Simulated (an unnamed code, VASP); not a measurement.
# GaP: VASP beside the unnamed code, part 2 of 2

One calculation is typed for both programs; each brings its own data sets. How far apart do they land? The cell is taken from a series of runs on this material, whose earlier steps may have relaxed, scaled, displaced or heated it; both programs get it as it stands.

VASP 6.6.1 and the unnamed code.

So far: Set-up; VASP: G0W0 gap, LDA.

## (3) the unnamed code: G0W0 gap, LDA

Level of this step: the unnamed code beside VASP: G0W0 on Kohn-Sham DFT, plane waves, LDA (unnamed code).

The unnamed code runs on its default PAW (the set named soft_2) files.

The same cell, functional (in two slightly different forms) and mesh now go to the unnamed code, which takes its cutoff from its data sets.

File input.yaml:

```yaml
crystal:
  lattice:
    - [-1.9077723299, -1.1014528666, 3.1592454139]
    - [1.9077723299, -1.1014528666, 3.1592454139]
    - [0.0, 2.2029057381, 3.1592454121]
  atoms:
    - { symbol: Ga, position: [-0.0006111086, -0.0006111086, -0.0006111086] }
    - { symbol: P, position: [0.7506111086, 0.7506111086, 0.7506111086] }
kpoints:
  mp_grid: { grid: [6, 6, 6] }
hamiltonian:
  xc: lda
scf:
  occupations: { method: fixed }
gw:
  n_empty_bands: 166
  ecut_chi: 150.0
  qp_bands: [v3, c4]
  screening: { model: contour_deformation }
```

Run with:

```console
dft run input.yaml --threads 8 --pin off --max-ram 18432MiB --backend cpu --events-out ev --progress --plain --runs-dir out
```

Numbers of over 12 decimals in the logs are rounded to 6 here.

Output:

```text
Engine: dft, x86_64-unknown-linux-gnu
Pseudopotentials: kind: paw
Pseudopotential: Ga, paw, valence charge 13, recommended cutoff 420 eV (normal), Ga.paw
Pseudopotential: P, paw, valence charge 5, recommended cutoff 420 eV (normal), P.paw
Functional definition: SPW92
  exchange = slater_x
  correlation = pw_c
Crystal: 2 atoms, lattice volume = 39.832 Å³
Basis set: ecut = 420 eV, 761 PW (Γ)
Bands: 13, of which v1, the nominal top of the filled ones, is band 9 counted from 1 (8 counted from 0)
Symmetry: 6 space group operations
Space group: R3m (ITA 160), of the structure as read, at distance tolerance 3.4e-5 Å
k-points: 32 of 216 (time reversal used)
Non-local potential: Ga, projectors of the file, l = 0: 2, l = 1: 2, l = 2: 3, l = 3: 1
Non-local potential: P, projectors of the file, l = 0: 2, l = 1: 2, l = 2: 2
PAW form: soft (Blöchl's): semilocal exchange-correlation on the pseudo side does not see the compensation charge
PAW frozen core: Ga, regenerated for the run's functional, and the local potential with it (the file was generated under x = pbe(κ = 0.804, μ = 0.219515), c = pbe(β = 0.066725))
PAW frozen core: P, regenerated for the run's functional, and the local potential with it (the file was generated under x = pbe(κ = 0.804, μ = 0.219515), c = pbe(β = 0.066725))
PAW one-centre angular grid: Ga, 590 points (default); XC on 64 Gauss nodes
PAW one-centre angular grid: P, 110 points (default); XC on 64 Gauss nodes
Initial density: superposition of atomic densities (neutral atoms: chi_scale 0, normalization atom), corrected by the library's trained network
Initial wavefunctions: pseudopotential atomic-orbital guess
Functional: x = slater, c = lda
SCF iter   1: F=—  HF=-4433.750331 eV  |F-HF|=—  |Δ(HF+E_count)|=         —  Δρ=6.01e-3  dr2=1.43e-2  ethr=1.77e-3  ⟨swp⟩=5.0  Hψ=2201  notcnv=0  defer=56
preconditioner: auto → none  [insulator: Δε(μ)=1.343 eV  Ē_g=15.568 eV  n_scr=14 (ndim 8)  ℏωp=25.0 eV  f_vac=0.011  ε∞_Penn≈3.6]
SCF iter   2: F=—  HF=-4433.745256 eV  |F-HF|=—  |Δ(HF+E_count)|=   5.07e-3  Δρ=2.98e-3  dr2=1.51e-3  ethr=7.92e-5  ⟨swp⟩=2.8  Hψ=843  notcnv=0  defer=62
SCF iter   3: F=—  HF=-4433.744858 eV  |F-HF|=—  |Δ(HF+E_count)|=   3.98e-4  Δρ=9.32e-4  dr2=2.66e-4  ethr=8.40e-6  ⟨swp⟩=2.7  Hψ=801  notcnv=0  defer=61
SCF iter   4: F=—  HF=-4433.744755 eV  |F-HF|=—  |Δ(HF+E_count)|=   1.02e-4  Δρ=3.46e-4  dr2=2.15e-5  ethr=1.48e-6  ⟨swp⟩=2.0  Hψ=778  notcnv=0  defer=54
iter 5 did not close the SCF: its close was put off for the readings that it lacked (scf_convergence_deferred on its scf_iter line)
SCF iter   5: F=-4433.744753 eV  HF=-4433.744753 eV  |F-HF|=1.11e-8  |Δ(HF+E_count)|=   2.25e-6  Δρ=1.82e-5  dr2=9.60e-8  ethr=1.19e-7  ⟨swp⟩=3.0  Hψ=707  notcnv=0  defer=49
SCF iter   6: F=-4433.744753 eV  HF=-4433.744753 eV  |F-HF|=4.13e-9  |Δ(HF+E_count)|=   1.11e-8  Δρ=3.85e-6  dr2=6.87e-9  ethr=5.33e-10  ⟨swp⟩=5.3  Hψ=2180  notcnv=0
SCF 1 converged in 6 iterations: F = -4433.744753 eV  dr2 = 6.87e-9
  greatest PAW one-centre occupation: 0.994 electrons in one spin orbital (limit 2), on the Ga atom at site 0 (counted from 0), in its partial waves of l = 2
NSCF: frozen V_eff on 32 k-points
G₀W₀ screening: q 1/32
[... further progress lines ...]
NSCF: frozen V_eff on 1 k-points
NSCF: frozen V_eff on 1 k-points
[...]
SCF converged after 6 iterations
Free energy (F): -4433.744753 eV
Harris-Foulkes:  -4433.744753 eV  (|F-HF|=4.13e-9)
Internal energy: -4433.744753 eV  (E = F + TS)
E sigma→0 (E₀):  -4433.744753 eV
Fermi energy:    7.090515 eV
--- Per-component energies (eV) ---
  E_band       = -61.413308
  E_kinetic    = 187.212643
  E_local      = -2195.179795  (includes V_loc(G=0)·N_el)
  E_nonlocal   = 462.064491
  E_hartree    = 1013.361331
  E_xc         = -130.369377
  E_vxc        = -119.981332  (∫ρ·V_xc dr)
  E_paw        = -2452.943993  (= ΣΔE_a)
  E_vpaw       = -422.253354  (= ΣTr[D̂ρ^β])
  E_aug_tail   = -0.000119  (compensation charges beyond the density's cutoff)
  E_ewald      = -1319.735766
  E_core_change = 1.845831  (= ΣΔE_core)
  E_smearing   = -0.000000  (= −TS)
  E_closure    = -0.000000  (closes the sum)
  Σ components = -4433.744753   (vs F -4433.744753, Δ=0.00e0)
--- Band table (eV; the first three rows and the last of 32) ---
  k-point 0: bands = [... 5 lower, -5.5899, 6.9798, 7.0905, 7.0905, 8.7823, 10.7332, 10.8876, 10.8876]
  k-point 1: bands = [... 5 lower, -5.2233, 4.6284, 6.6064, 6.6931, 9.3287, 11.3147, 11.4476, 12.0316]
  k-point 2: bands = [... 5 lower, -4.2406, 1.7367, 6.0601, 6.1274, 8.7849, 11.7154, 11.7936, 14.5405]
[...]
16    13     14.0934    -6.8141    -5.4910   -12.5941  0.7423    14.3833    14.3824  root
    17     7      2.5106   -17.9929     2.8537   -14.7366  0.7104     2.1049     2.1080  root
    17     8      5.1712   -16.0967     1.5213   -14.1421  0.7545     4.7351     4.7380  root
    17     9      5.4751   -16.3329     1.6054   -14.2543  0.7552     4.9986     5.0019  root
    17    10      9.7394    -8.4545    -4.1671   -12.9694  0.7779    10.0888    10.0872  root
    17    11     11.0705    -8.3249    -4.8059   -13.5537  0.7599    11.4968    11.4934  root
    17    12     12.6165    -6.7856    -4.8493   -11.9073  0.7589    12.8901    12.8890  root
    17    13     13.1807    -7.6128    -5.2564   -13.2448  0.7457    13.5585    13.5563  root
    18     7      2.4673   -17.8850     2.8483   -14.6369  0.7098     2.0645     2.0675  root
    18     8      5.1960   -16.1723     1.5464   -14.1907  0.7542     4.7579     4.7608  root
    18     9      5.5038   -16.3282     1.5960   -14.2600  0.7554     5.0284     5.0316  root
    18    10      9.8087    -8.3737    -4.1835   -12.9036  0.7778    10.1567    10.1551  root
    18    11     11.2532    -8.3220    -4.8638   -13.6107  0.7578    11.6818    11.6782  root
    18    12     12.7605    -6.9480    -4.8956   -12.1279  0.7566    13.0459    13.0448  root
    18    13     13.2210    -7.6630    -5.2578   -13.2986  0.7453    13.6011    13.5988  root
    19     7      1.3757   -18.3947     3.3748   -14.6472  0.7038     1.0017     1.0030  root
    19     8      3.6916   -15.6506     2.2299   -12.9445  0.7313     3.2101     3.2153  root
    19     9      4.9470   -15.9880     1.7354   -13.7773  0.7508     4.4678     4.4716  root
    19    10     10.5955    -8.3342    -4.4554   -13.1391  0.7678    10.9469    10.9450  root
    19    11     11.3202    -7.8445    -4.8347   -13.0611  0.7593    11.7049    11.7021  root
    19    12     12.2147    -6.9589    -4.8013   -12.0633  0.7594    12.5192    12.5178  root
    19    13     15.0983    -7.5646    -5.9584   -13.8849  0.7290    15.4609    15.4603  root
    20     7      0.4949   -17.9547     3.7048   -13.8938  0.7021     0.1375     0.1388  root
    20     8      3.2342   -15.7192     2.4515   -12.7934  0.7228     2.7550     2.7599  root
[...]
30    13     14.6950    -6.3552    -5.5271   -12.1568  0.7469    14.9700    14.9695  root
    31     7      0.2159   -17.0841     3.8916   -12.8166  0.6950    -0.1617    -0.1601  root
    31     8      5.9696   -16.6676     1.4668   -14.7354  0.7589     5.5013     5.5042  root
    31     9      5.9696   -16.6676     1.4668   -14.7354  0.7589     5.5013     5.5042  root
    31    10      8.7409    -9.4838    -4.0883   -14.0086  0.7822     9.1794     9.1773  root
    31    11     11.7396    -7.1455    -4.7329   -12.2315  0.7638    12.0948    12.0927  root
    31    12     11.7396    -7.1455    -4.7329   -12.2315  0.7638    12.0948    12.0927  root
    31    13     15.1927    -4.3150    -5.6751   -10.1194  0.7456    15.3221    15.3219  root
```

Elapsed: 64 s, on 8 threads of AMD EPYC 9B45 (Zen 5), shared host; peak memory 1 GiB.

In the SCF lines HF is the Harris–Foulkes energy and dr2 the Hartree energy of the density residual, in eV; the loop may stop once dr2 is under the threshold and the program's other checks hold. Hψ counts applications of the Hamiltonian.

## (4) Differences

Known differences besides the potentials themselves: the two LDA forms differ slightly; fixed occupations in the unnamed code, narrow Gaussian smearing in VASP; the cutoff is 420 eV in the unnamed code and 430 eV in VASP; VASP's log shows a relativistic correction to its local exchange, the unnamed code's none; the unnamed code integrates over frequency by contour deformation, VASP on a grid of NOMEGA points. Total energies have different zeros and are not compared.

Compared:

```
                   quantity  unnamed  VASP  difference
  G0W0 gap on the mesh (eV)    2.04  2.06       -0.02
Kohn-Sham gap under it (eV)    1.40  1.40        0.00
```

## (5) What came out

- difference in G0W0 gap on the mesh (G0W0 gap, LDA): -0.020 eV

In words: The difference in G0W0 gap on the mesh is -0.020 eV (G0W0 gap, LDA). How closely two codes agree says nothing of how well the functional describes the real material.

[Lines on the potential files, build, host, timing and source positions are cut from VASP's logs without a mark.]

[Logs are printed without paths, hosts, clocks, repeated set-up lines and the standing remarks that a program may print on its own settings, such as how far it seeks lower states.]

[Hosts, paths, dates, database ids (printed as entryN), source tags and the programs' standing remarks are cut or masked in the printed files.]
